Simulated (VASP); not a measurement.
# Ru (P6_3/mmc) in VASP: a series of runs

The runs below take Ru through vibrations by perturbation theory, with PBE.

Program: VASP 6.6.1. These are calculated values, not measurements. Logs are shortened: lines on timing, memory, paths and dates and some standing lists are left out, and cuts for length are marked.

### 1 The cell of the first run

The structure is hexagonal, space group P6_3/mmc (No. 194). The conventional cell has a = 2.702 Å, b = 2.702 Å, c = 4.269 Å, α = 90.00°, β = 90.00°, γ = 120.00°. Within 3.5 Å of Ru (site symmetry -6m2) lie 12 Ru at 2.64 to 2.70 Å.

### 2 Vibrations by perturbation theory, PBE

INCAR

```
PREC = Accurate
ENCUT = 500
EDIFF = 1E-8
ISMEAR = -1
SIGMA = 0.15
LREAL = F
LASPH = T
NELM = 120
ALGO = Normal
ISIF = 2
LWAVE = F
LCHARG = F
GGA = PE
IBRION = 8
NSW = 1
GGA_COMPAT = F
```

KPOINTS

```
Automatic mesh
0
Gamma
  18 18 10
```

POSCAR

```
Ru
1.0
    2.7019029697      0.0000000000      0.0000000000
   -1.3509514849      2.3399166103      0.0000000000
    0.0000000000      0.0000000000      4.2692465018
Ru
2
Direct
    0.3333333333      0.6666666667      0.2500000000
    0.6666666667      0.3333333333      0.7500000000
```

Potentials or basis: VASP PAW PBE potentials, release 64 (Ru_pv).

Command:

```bash
> cat potpaw_PBE.64/Ru_pv/POTCAR > POTCAR
> mpirun -np 1 vasp_std > vasp.out
```

OUTCAR:

```text
PREC = Accurate
   ENCUT = 500
   EDIFF = 1E-8
   ISMEAR = -1
   LREAL = F
   LASPH = T
   NELM = 120
   ISIF = 2
   GGA = PE
   IBRION = 8
   NSW = 1

 ion  position               nearest neighbor table
   1  0.333  0.667  0.250-   2 2.64   2 2.64   2 2.64   2 2.64   2 2.64   2 2.64
   2  0.667  0.333  0.750-   1 2.64   1 2.64   1 2.64   1 2.64   1 2.64   1 2.64

  LATTYP: Found a hexagonal cell.
 ALAT       =     2.7019029697
 C/A-ratio  =     1.5800887558

  Lattice vectors:

 A1 = (   2.7019029697,   0.0000000000,   0.0000000000)
 A2 = (  -1.3509514849,   2.3399166103,   0.0000000000)
 A3 = (   0.0000000000,   0.0000000000,   4.2692465018)

Analysis of symmetry for initial positions (statically):
=====================================================================
 Subroutine PRICEL returns:
 Original cell was already a primitive cell.

 Routine SETGRP: Setting up the symmetry group for a
 hexagonal supercell.

 Subroutine GETGRP returns: Found 24 space group operations
 (whereof 12 operations were pure point group operations)
 out of a pool of 24 trial point group operations.

The static configuration has the point symmetry D_3d.
 The point group associated with its full space group is D_6h.

Analysis of symmetry for dynamics (positions and initial velocities):
=====================================================================
 Subroutine PRICEL returns:
 Original cell was already a primitive cell.

 Routine SETGRP: Setting up the symmetry group for a
 hexagonal supercell.

 Subroutine GETGRP returns: Found 24 space group operations
 (whereof 12 operations were pure point group operations)
 out of a pool of 24 trial point group operations.

The dynamic configuration has the point symmetry D_3d.
 The point group associated with its full space group is D_6h.

 Subroutine INISYM returns: Found 24 space group operations
 (whereof 12 operations are pure point group operations),
 and found     1 'primitive' translations

----------------------------------------------------------------------------------------

                                     Primitive cell

  volume of cell :      26.9911

  direct lattice vectors                    reciprocal lattice vectors
     2.701902970  0.000000000  0.000000000     0.370109516  0.213682829  0.000000000
    -1.350951485  2.339916610  0.000000000     0.000000000  0.427365657  0.000000000
     0.000000000  0.000000000  4.269246502     0.000000000  0.000000000  0.234233371

  length of vectors
     2.701902970  2.701902970  4.269246502     0.427365657  0.427365657  0.234233371

  position of ions in fractional coordinates (direct lattice)
     0.333333333  0.666666667  0.250000000
     0.666666667  0.333333333  0.750000000

  ion indices of the primitive-cell ions
   primitive index   ion index
                 1           1
                 2           2

----------------------------------------------------------------------------------------

 KPOINTS: Automatic mesh

Automatic generation of k-mesh.
 Grid dimensions read from file:
 generate k-points for:   18   18   10

 Generating k-lattice:

  Cartesian coordinates                     Fractional coordinates (reciprocal lattice)
     0.020561640  0.011871268  0.000000000     0.055555556  0.000000000  0.000000000
     0.000000000  0.023742537  0.000000000     0.000000000  0.055555556  0.000000000
     0.000000000  0.000000000  0.023423337     0.000000000  0.000000000  0.100000000

  Length of vectors
     0.023742537  0.023742537  0.023423337

  Shift w.r.t. Gamma in fractional coordinates (k-lattice)
     0.000000000  0.000000000  0.000000000

 Subroutine IBZKPT returns following result:
 ===========================================

 Found    222 irreducible k-points:

 Following reciprocal coordinates:
            Coordinates               Weight
  0.000000  0.000000  0.000000      1.000000
  0.055556 -0.000000  0.000000      6.000000
  0.111111 -0.000000  0.000000      6.000000
  0.166667 -0.000000  0.000000      6.000000
  0.222222 -0.000000  0.000000      6.000000
  0.277778 -0.000000  0.000000      6.000000
[... 16 lines left out ...]
  0.333333  0.111111  0.000000     12.000000
  0.388889  0.111111  0.000000     12.000000
 [... further k-points ...]
   k-points           NKPTS =    222   k-points in BZ     NKDIM =    222   number of bands    NBANDS=     18
   number of dos      NEDOS =    301   number of ions     NIONS =      2
   total plane-waves  NPLWV =  12800
   dimension x,y,z NGX =    20 NGY =   20 NGZ =   32
   dimension x,y,z NGXF=    40 NGYF=   40 NGZF=   64
   ions per type =               2
   NGX,Y,Z   is equivalent  to a cutoff of  12.31, 12.31, 12.46 a.u.
   NGXF,Y,Z  is equivalent  to a cutoff of  24.61, 24.61, 24.92 a.u.
 SYSTEM =  unknown system
   PREC   = accura    normal or accurate (medium, high low for compatibility)
   ISTART =      0    job   : 0-new  1-cont  2-samecut
   ICHARG =      2    charge: 1-file 2-atom 10-const
   ISPIN  =      1    spin polarized calculation?
   LNONCOLLINEAR =      F non collinear calculations
   LSORBIT =      F    spin-orbit coupling
   LASPH  =      T    aspherical Exc in radial PAW
   ENCUT  =  500.0 eV  36.75 Ry    6.06 a.u.   4.93  4.93  7.78*2*pi/ulx,y,z
   NELM   =    120;   NELMIN=  2; NELMDL= -5     # of ELM steps
   EDIFF  = 0.1E-07   stopping-criterion for ELM
   LREAL  =      F    real-space projection
   EDIFFG = 0.1E-06   stopping-criterion for IOM
   NSW    =      1    number of steps for IOM
   IBRION =      8    ionic relax: 0-MD 1-quasi-New 2-CG
   NFREE  =      0    steps in history (QN), initial steepest desc. (CG)
   ISIF   =      2    stress and relaxation
   ISYM   =      2    0-nonsym 1-usesym 2-fastsym
   POTIM  = 0.5000    time-step for ionic-motion
   TEBEG  =    0.0;   TEEND  =   0.0 temperature during run
   PSTRESS=    0.0 pullay stress
   NELECT =      28.0000    total number of electrons
   NUPDOWN=      -1.0000    fix difference up-down
   EMIN   =  10.00;   EMAX   =-10.00  energy-range for DOS
   EFERMI =   0.00;   METHOD = LEGACY
   ISMEAR =    -1;   SIGMA  =   0.15  broadening in eV -4-tet -1-fermi 0-gaus
   EFERMI_NEDOS =   21; number of points for ismear=-14 and -15
   IALGO  =     38    algorithm
   IMIX   =      4    mixing-type and parameters
     AMIX     =   0.40;   BMIX     =  1.00
     AMIX_MAG =   1.60;   BMIX_MAG =  1.00
  volume/ion in A,a.u.               =      13.50        91.07
  Fermi-wavevector in a.u.,A,eV,Ry     =   1.657246  3.131741 37.367928  2.746465
  Thomas-Fermi vector in A             =   2.745032
   LORBIT       =      0    0 simple, 1 ext, 2 COOP (PROOUT), +10 PAW based schemes
   GGA     = PE    functional components
   LHFCALC =     F    Hartree Fock is set to
   AEXX    =    0.0000 exact exchange contribution
   IVDW    =     0    specifies the selected vdW correction
   LEPSILON=     F    determine dielectric tensor
   LRPA    =     F    only Hartree local field effects (RPA)
 non-spin polarized calculation
  energy-cutoff  :      500.00
  volume of cell :       26.99
 maximum number of plane-waves:       702
 NGX is ok and might be reduce to    20
   NGX =  9   NGY =  9   NGZ = 15

--------------------------------------- Ionic step        1  -------------------------------------------

 number of electron      28.0000005 magnetization

 Free energy of the ion-electron system (eV)
  ---------------------------------------------------
  ext. energy  EPLUGINS =         0.00000000
  ---------------------------------------------------
  free energy    TOTEN  =       -18.51865901 eV

  energy without entropy =      -18.39477021  energy(sigma->0) =      -18.45671461

 E-fermi :  12.9649     XC(G=0): -14.1566

 val. band max:       12.9618945486   @ k =   0.0556  -0.0000   0.1000
 cond. band min:      12.9670927295   @ k =   0.2222   0.1111   0.1000
 fundamental gap:      0.0051981809
 Fermi energy:        12.9649374036

 k-point     1 :       0.0000    0.0000    0.0000
  band No.  band energies     occupation
      1     -30.7196      2.00000
      2     -29.7667      2.00000
      3     -29.7667      2.00000
      4     -29.5920      2.00000
      5     -29.5920      2.00000
      6     -29.5495      2.00000
[... 481 lines left out ...]
      5     -29.8468      2.00000
      6     -29.7671      2.00000
[... 10 lines left out ...]
     17      16.7328      0.00000
     18      20.4037      0.00000

 [... further k-points ...]

------------------------ aborting loop because EDIFF is reached ----------------------------------------

  FORCE on cell =-STRESS in cart. coord.  units (eV):
  Direction    XX          YY          ZZ          XY          YZ          ZX
  --------------------------------------------------------------------------------------
  -------------------------------------------------------------------------------------
  Total        1.1689319      1.1689319      1.1725845     -0.0000000     -0.0000000      0.0000000
  in kB       69.3870506     69.3870506     69.6038700     -0.0000000     -0.0000000      0.0000000
  external PRESSURE =      69.4593238 kB  Pullay stress =       0.0000000 kB

 VOLUME and BASIS-vectors are now :
 -----------------------------------------------------------------------------
  energy-cutoff  :      500.00
  volume of cell :       26.99
      direct lattice vectors                 reciprocal lattice vectors
     2.701902970  0.000000000  0.000000000     0.370109516  0.213682829  0.000000000
    -1.350951485  2.339916610  0.000000000     0.000000000  0.427365657  0.000000000
     0.000000000  0.000000000  4.269246502     0.000000000  0.000000000  0.234233371

 POSITION                                       TOTAL-FORCE (eV/Angst)
 -----------------------------------------------------------------------------------
     -0.00000      1.55994      1.06731         0.000000      0.000000      0.000000
      1.35095      0.77997      3.20193        -0.000000      0.000000      0.000000
 -----------------------------------------------------------------------------------
    total drift:                               -0.000000      0.000000     -0.000000

  FREE ENERGIE OF THE ION-ELECTRON SYSTEM (eV)
  ---------------------------------------------------
  free  energy   TOTEN  =       -18.5186590111 eV

  energy  without entropy=      -18.3947702065  energy(sigma->0) =      -18.45671461

[... ionic steps 2 to 3 ...]

--------------------------------------- Ionic step        4  -------------------------------------------

------------------------ aborting loop because EDIFF is reached ----------------------------------------

[... ionic steps 5 to 5 ...]

--------------------------------------- Ionic step        6  -------------------------------------------

 Free energy of the ion-electron system (eV)
  ---------------------------------------------------
  ---------------------------------------------------
  free energy    TOTEN  =        -0.74104938 eV

  energy without entropy =       -0.74104938

------------------------ aborting loop because EDIFF is reached ----------------------------------------

 INTERNAL STRAIN TENSOR  FOR ION    1  DIRECTION 3   (eV/Angst):
 -----------------------------------------------------------------------------
    -0.06003  0.00000 -0.00000
     0.00000 -0.06003  0.00000
     0.00000  0.00000  0.12674

 INTERNAL STRAIN TENSOR FOR ION    2 for displacements in x,y,z  (eV/Angst):
          X           Y           Z          XY          YZ          ZX
  --------------------------------------------------------------------------------
  x    -0.00000     0.00000    -0.00000     3.01125     0.00000     0.00000
  y     3.01125    -3.01125     0.00000     0.00000     0.00000     0.00000
  z     0.00000     0.00000     0.00000     0.00000     0.00000     0.00000

 SECOND DERIVATIVES (NOT SYMMETRIZED)
 ------------------------------------
               1X          1Y          1Z          2X          2Y          2Z
  1X    -7.187540    0.000000    0.000000    7.187540   -0.000000    0.000000
  1Y     0.000000   -7.187540    0.000000   -0.000000    7.187540    0.000000
  1Z     0.000000    0.000000  -12.863275    0.000000    0.000000   12.863275
  2X     7.187540   -0.000000    0.000000   -7.187540    0.000000    0.000000
  2Y    -0.000000    7.187540    0.000000    0.000000   -7.187540    0.000000
  2Z     0.000000    0.000000   12.863275    0.000000    0.000000  -12.863275

 Eigenvectors and eigenvalues of the dynamical matrix
 ----------------------------------------------------

   1 f  =    7.887337 THz    49.557597 2PiTHz  263.093230 cm-1    32.619388 meV
             X         Y         Z           dx          dy          dz
     -0.000000  1.559944  1.067312     0.000000    0.000000   -0.707107
      1.350951  0.779972  3.201935     0.000000    0.000000    0.707107
[... 16 lines left out ...]
   5 f  =    0.000000 THz     0.000000 2PiTHz    0.000000 cm-1     0.000000 meV
             X         Y         Z           dx          dy          dz
     -0.000000  1.559944  1.067312     0.000000    0.000000    0.707107
      1.350951  0.779972  3.201935     0.000000    0.000000    0.707107

   6 f/i=    0.000000 THz     0.000000 2PiTHz    0.000001 cm-1     0.000000 meV
             X         Y         Z           dx          dy          dz
     -0.000000  1.559944  1.067312    -0.645218    0.289300    0.000000
      1.350951  0.779972  3.201935    -0.645218    0.289300    0.000000

--------------------------------------------------------------------------------------------------------

 ELASTIC MODULI CONTR FROM IONIC RELAXATION (kBar)
 Direction    XX          YY          ZZ          XY          YZ          ZX
 --------------------------------------------------------------------------------
 XX         -74.8862     74.8862     -0.0000      0.0000      0.0000      0.0000
 YY          74.8862    -74.8862      0.0000      0.0000      0.0000      0.0000
 ZZ          -0.0000      0.0000     -0.0000      0.0000      0.0000     -0.0000
 XY           0.0000      0.0000      0.0000    -74.8862      0.0000     -0.0000
 YZ           0.0000      0.0000      0.0000      0.0000      0.0000      0.0000
 ZX           0.0000      0.0000     -0.0000     -0.0000      0.0000     -0.0000
 --------------------------------------------------------------------------------
```

Run time: 13 min. Hardware: 1 thread of Oxide Virtual Turin-like, shared host; peak memory 0.82 GiB.

Results:

- Highest phonon frequency at Γ: 263 cm⁻¹

Phonon frequencies in cm⁻¹ (negative: imaginary):
| q point | frequencies |
| --- | --- |
| (0.000, 0.000, 0.000) | 0 0 0 197 197 263 |

Caveat: the cell stands under pressure or tension, which shifts response properties.

(Part 1 of 2 ends here.)

A closer look at the VASP input:

There is a warning in the output of one of the VASP runs behind these results (Ru, PBE, 18×18×10 mesh):

```
Your highest band is occupied at some k-points! Unless you are
performing a calculation for an insulator or semiconductor, without
unoccupied bands, you have included TOO FEW BANDS!! Please increase
the parameter NBANDS in file INCAR to ensure that the highest band
is unoccupied at all k-points. It is always recommended to include
a few unoccupied bands to accelerate the convergence of
molecular-dynamics runs (even for insulators or semiconductors),
since the presence of unoccupied bands improves wavefunction
prediction and helps to suppress 'band-crossings'.
```

With 18 bands the highest one wasn't always empty. A run without an empty band can't tell whether further states should be occupied, and if they should, its results are off.

So the calculation was run again with this line in the INCAR, and nothing else changed:

```
NBANDS = 26
```

The warning no longer appears.

|  | first run | second run |
| --- | --- | --- |
| highest mode of the calculated cell (cm⁻¹) | 263 | 263 |

Here the values hardly move, which could only be known by checking.

Both runs used VASP 6.6.1, the later one in a build with local bug fixes. The second took 20 min on one core of an Intel Xeon Platinum 8375C, on a shared host.
